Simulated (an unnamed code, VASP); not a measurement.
# Cross-check of Te2Mo between VASP and the unnamed code, part 3 of 3

Wanted: the spread between two codes on one cell, functional and k mesh. The cell is taken from a series of runs on this material, whose earlier steps may have relaxed, scaled, displaced or heated it; both programs get it as it stands.

VASP 6.6.1 and the unnamed code.

So far: The structure; VASP: zone-centre phonons, PBEsol, pair 1; the unnamed code: zone-centre phonons, PBEsol, pair 1; Comparison; the unnamed code: zone-centre phonons, PBEsol, pair 2; VASP: zone-centre phonons, PBEsol, pair 2.

## (8) VASP: zone-centre phonons, PBEsol, pair 3

Level of this step: PBEsol, no spin polarisation; plane waves and PAW (Mo_sv, Te) (VASP).

Second derivatives magnify differences that forces hide, and they need a tight electronic threshold.

The input, INCAR:

```
SYSTEM = Te2Mo
PREC = Accurate
ENCUT = 500
EDIFF = 1E-08
NELM = 120
ISMEAR = 0
SIGMA = 0.01
LREAL = .FALSE.
ALGO = Normal
GGA = PS
NBANDS = 19
LASPH = .TRUE.
LORBIT = 11
LWAVE = .FALSE.
LCHARG = .FALSE.
ISIF = 2
LDIPOL = .TRUE.
IDIPOL = 3
DIPOL = 0.5 0.5 0.323
LVHAR = .TRUE.
IBRION = 8
GGA_COMPAT = .FALSE.
EFERMI = MIDGAP
NELMDL = -8
KPAR = 2
```

The input, POSCAR:

```
Te2Mo
1.0
    3.5957053699      0.0000000000      0.0000000000
   -1.7978526849      3.1139721949      0.0000000000
    0.0000000000      0.0000000000     31.0000000000
Mo Te
1 2
Direct
    0.3333333333      0.6666666667      0.3225806452
    0.6666666667      0.3333333333      0.3795007483
    0.6666666667      0.3333333333      0.2656605420
```

The input, KPOINTS:

```
Automatic mesh
0
Gamma
9 9 1
0 0 0
```

The projector-augmented-wave data sets are Mo_sv and Te (PBE family, release 64).

On the command line:

```
$ mpirun -np 2 vasp_std
```

Numbers of over 12 decimals in the logs are rounded to 6 here.

Log:

```text
[... set-up lines as in an earlier step ...]
 entering main loop
       N       E                     dE             d eps       ncg     rms          rms(c)
DAV:   1     0.127924947462E+03    0.12792E+03   -0.11866E+04   648   0.958E+02
DAV:   2    -0.947781280101E+01   -0.13740E+03   -0.13541E+03   673   0.188E+02
DAV:   3    -0.201034475816E+02   -0.10626E+02   -0.10553E+02   648   0.467E+01
DAV:   4    -0.203352786291E+02   -0.23183E+00   -0.23151E+00   648   0.715E+00
[...]
DAV:  29    -0.195528597005E+02   -0.27036E-07    0.31113E-09   316   0.400E-05    0.646E-05
DAV:  30    -0.195528597148E+02   -0.14272E-07    0.30932E-09   302   0.350E-05    0.123E-05
DAV:  31    -0.195528597167E+02   -0.19477E-08    0.32030E-09   297   0.159E-05
   1 F= -.19552860E+02 E0= -.19552860E+02  d E =0.000000E+00
 Linear response reoptimize wavefunctions to high precision
DAV:   1    -0.195528597181E+02   -0.13683E-08    0.31888E-09   286   0.887E-06
DAV:   2    -0.195528597180E+02    0.50932E-10    0.32028E-09   294   0.367E-06
[...]
RMM:  10    -0.382555700958E-01    0.31586E-07    0.94940E-09  3042   0.656E-05    0.271E-05
RMM:  11    -0.382555531104E-01    0.16985E-07    0.20917E-09  2834   0.215E-05    0.659E-06
RMM:  12    -0.382555495537E-01    0.35567E-08   -0.37726E-10  3056   0.101E-05    0.194E-06
 first order change of Fermi-energy   0.15707E-03
 force on displaced ion       2 direction 1 :  -6.659  -0.000   0.001
 Linear response progress:
  Degree of freedom:   4/  4
       N       E                     dE             d eps       ncg     rms          rms(c)
RMM:   1    -0.112452376604E+00   -0.11245E+00   -0.29297E-02  1176   0.157E+00
RMM:   2    -0.828223419295E-01    0.29630E-01   -0.13013E-02   777   0.532E-01    0.316E-01
RMM:   3    -0.780392071119E-01    0.47831E-02   -0.18416E-02   769   0.408E-01    0.208E-01
RMM:   4    -0.768216288236E-01    0.12176E-02   -0.98028E-04   719   0.148E-01    0.105E-01
[...]
RMM:  24    -0.771831736233E-01   -0.16245E-07   -0.11057E-08   442   0.932E-06    0.561E-07
RMM:  25    -0.771832204858E-01   -0.46862E-07   -0.14261E-08   669   0.105E-05    0.302E-07
RMM:  26    -0.771832266520E-01   -0.61663E-08   -0.12751E-08   381   0.897E-06    0.247E-07
 first order change of Fermi-energy   0.13249E+01
 force on displaced ion       2 direction 3 :  -0.000  -0.000  -7.086
 Linear response finished
```

Parts of OUTCAR (step 8):

```text
  Total       -2.0227474     -2.0227474      0.1018411     -0.0000000      0.0000000     -0.0000000
  in kB       -9.3366635     -9.3366635      0.4700817     -0.0000000      0.0000000     -0.0000000
  external PRESSURE =      -6.0677485 kB  Pullay stress =       0.0000000 kB

 POSITION                                       TOTAL-FORCE (eV/Angst)
 -----------------------------------------------------------------------------------
     -0.00000      2.07598     10.00000         0.000000      0.000000      0.000000
      1.79785      1.03799     11.76452        -0.000000     -0.000000      0.031527
      1.79785      1.03799      8.23548        -0.000000     -0.000000     -0.031527
 -----------------------------------------------------------------------------------
    total drift:                                0.000000     -0.000000      0.000006

[... 2 further parts left out ...]
```

## (9) the unnamed code: zone-centre phonons, PBEsol, pair 3

The same cell, functional and mesh now go to the unnamed code, which takes its cutoff from its data sets.

The cell is taken from a series of runs on this material, whose earlier steps may have relaxed, scaled, displaced or heated it; both programs get it as it stands.

The input, input.yaml:

```yaml
crystal:
  lattice:
    - [3.5957053699, 0.0, 0.0]
    - [-1.7978526849, 3.1139721949, 0.0]
    - [0.0, 0.0, 31.0]
  atoms:
    - { symbol: Mo, position: [0.3333333333, 0.6666666667, 0.3225806452] }
    - { symbol: Te, position: [0.6666666667, 0.3333333333, 0.3795007483] }
    - { symbol: Te, position: [0.6666666667, 0.3333333333, 0.265660542] }
  periodic: [true, true, false]
kpoints:
  mp_grid: { grid: [9, 9, 1] }
hamiltonian:
  xc: pbesol
  pseudopotentials: { kind: paw, paw: { folder: soft_1 }, xc_functional: pbe }
scf:
  occupations: { method: fixed }
output:
  eigenvalues: true
phonons:
  method: dfpt
```

On the command line:

```
$ dft run input.yaml --threads 4 --pin off --max-ram 16384MiB --backend cpu --events-out ev --progress --plain --runs-dir out
```

Log:

```text
[...]
Crystal: 3 atoms, lattice volume = 347.105 Å³
Basis set: ecut = 420 eV, 6679 PW (Γ), exchange–correlation on 50×50×432 points (8 copies of the dense FFT grid, shifted against one another)
Bands: 28, of which v1, the nominal top of the filled ones, is band 23 counted from 1 (22 counted from 0)
Symmetry: 12 space group operations
[...]
k-point 2: bands = [... 19 lower, -6.6734, -6.3403, -5.9101, -5.6209, -3.3431, -2.8783, -2.7494, -1.6113, ... 1 higher]
  k-point 24: bands = [... 19 lower, -7.7357, -7.2263, -6.0890, -5.4909, -3.5891, -3.4718, -2.8700, -1.4481, ... 1 higher]
[...]
ASR residual: 2.970e-4 → 0.000e0 eV/Å²; symmetrization residual: 2.787e-5 eV/Å²
[...]
ASR residual per site (eV/Å²): 2.97e-4 7.79e-5 7.06e-5
  Γ frequencies (cm⁻¹): 0.00 0.00 0.00 116.33 116.33 172.75 232.88 232.88 290.00
[...]
[key lines of the parts left out:]
SCF converged after 11 iterations
Free energy (F): -18701.423459 eV
Fermi energy:    -5.060146 eV
```

Wall time 59 s (4 threads of Arm Neoverse V1, shared host); peak memory 1.2 GiB.

## (10) Differences

What differs besides the data sets and the points named for the pairs above, as far as they apply: the data sets hold 46 valence electrons in the unnamed code (on its PAW soft_1 files) and 26 in VASP. Total energies have different zeros and are not compared.

Both answers:

| quantity | unnamed code | VASP | difference |
| --- | --- | --- | --- |
| frequency 1 of the sorted lists (cm⁻¹) | 0.0 | -107.0 | +107.0 |

That frequency is where the two lists differ most. Here are all the zone-centre modes by rising frequency (cm⁻¹; imaginary ones negative). Three are rigid translations and should lie at zero:

```
program                                                       modes
 unnamed    0.0, 0.0, 0.0, 116.3, 116.3, 172.8, 232.9, 232.9, 290.0
   VASP  -107.0, 0.0, 0.0, 116.4, 116.4, 173.5, 232.9, 232.9, 380.2
```

Not compared: the zone-centre modes one by one (VASP has an acoustic mode far from zero). Where the cell holds vacuum, a pressure given here is an average over it and none of the material.

## (11) Summary of results

| Property | Result |
| --- | --- |
| difference in frequency 1 of the sorted lists (zone-centre phonons, PBEsol, pair 1) | 108 cm⁻¹ |
| difference in frequency 1 of the sorted lists (zone-centre phonons, PBEsol, pair 2) | 108 cm⁻¹ |
| difference in frequency 1 of the sorted lists (zone-centre phonons, PBEsol, pair 3) | 107 cm⁻¹ |

**Reading.** The difference in frequency 1 of the sorted lists is 108 cm⁻¹ (zone-centre phonons, PBEsol, pair 1). The data sets hold unlike numbers of valence electrons (46 in the unnamed code and 26 in VASP), so part of the differences may come from the potentials. What causes the difference of the zone-centre phonons, PBEsol, pair 1 pair stays open here. What causes the difference of the zone-centre phonons, PBEsol, pair 2 pair stays open here. What causes the difference of the zone-centre phonons, PBEsol, pair 3 pair stays open here. How closely two codes agree says nothing of how well the functional describes the real material.

## A fault in the set-up: the dipole correction in a response run

Steps 2 and 6, named below, aren't in this part.

The input of VASP's phonon run in step 6 combines linear response (IBRION = 8) with the dipole correction (LDIPOL). VASP doesn't warn of that, but in this version the combination can spoil the modes that move atoms along the normal. The modes show it: a free slab can be moved in any direction at no cost, so three of them must be zero, yet only two lie within 10 cm⁻¹ of zero.

The rerun leaves the dipole correction out. Changes to INCAR:

```diff
-LDIPOL = .TRUE.
-IDIPOL = 3
-DIPOL = 0.5 0.5 0.323
-LVHAR = .TRUE.
-KPAR = 2
+KPAR = 8
```

KPAR shares the k points among the ranks. The runs side by side:

| run | LDIPOL |
| --- | --- |
| first run | on |
| rerun | off |
| finite displacements | on |

The modes in cm⁻¹, with imaginary ones negative and each column sorted, so that a row need not be the same vibration throughout:

| no. | first run | rerun | finite displacements |
| --- | --- | --- | --- |
| 1 | -107.7 | -0.1 | 0.0 |
| 2 | 0.0 | 0.0 | 0.0 |
| 3 | 0.0 | 0.0 | 0.0 |
| 4 | 116.1 | 115.9 | 115.8 |
| 5 | 117.4 | 117.4 | 117.4 |
| 6 | 173.0 | 173.0 | 173.0 |
| 7 | 231.4 | 231.4 | 231.4 |
| 8 | 236.5 | 236.5 | 236.5 |
| 9 | 381.4 | 291.5 | 291.6 |

Finite displacements (IBRION = 6) are an independent check, and do work with the dipole correction. Row by row, the rerun and that check differ by at most 0.2 cm⁻¹. The first run was on 2 MPI ranks of Intel Xeon Platinum 8488C (Sapphire Rapids), shared host. The new runs used another build of VASP 6.6.1, on 8 MPI ranks of AMD EPYC (Zen 3) in a virtual machine, shared host.

Other runs of this study shared this setting, and were rerun too (modes are numbered from the lowest):

| run | quantity | first | rerun |
| --- | --- | --- | --- |
| PBEsol phonon run, first cell vector 3.666 Å (step 2) | mode 1 (cm⁻¹) | -107.7 | -0.1 |
|  | mode 9 (cm⁻¹) | 381.5 | 291.6 |
| PBEsol phonon run, first cell vector 3.596 Å (step 8) | mode 1 (cm⁻¹) | -107.0 | 0.0 |
|  | mode 9 (cm⁻¹) | 380.2 | 290.8 |

Row by row, the first run and the rerun differ most at no. 1 (-107.7 against -0.1 cm⁻¹) and no. 9 (381.4 against 291.5 cm⁻¹). These values supersede the first ones. Other numbers and conclusions above still rest on the first settings, and may be off too.

[Lines on the potential files, build, host, timing and source positions are cut from VASP's logs without a mark.]

[Logs are printed without paths, hosts, clocks, repeated set-up lines and the standing remarks that a program may print on its own settings, such as how far it seeks lower states.]

[Hosts, paths, dates, database ids (printed as entryN), source tags and the programs' standing remarks are cut or masked in the printed files.]

[VASP runs that did not converge can be left out without a line of their own.]
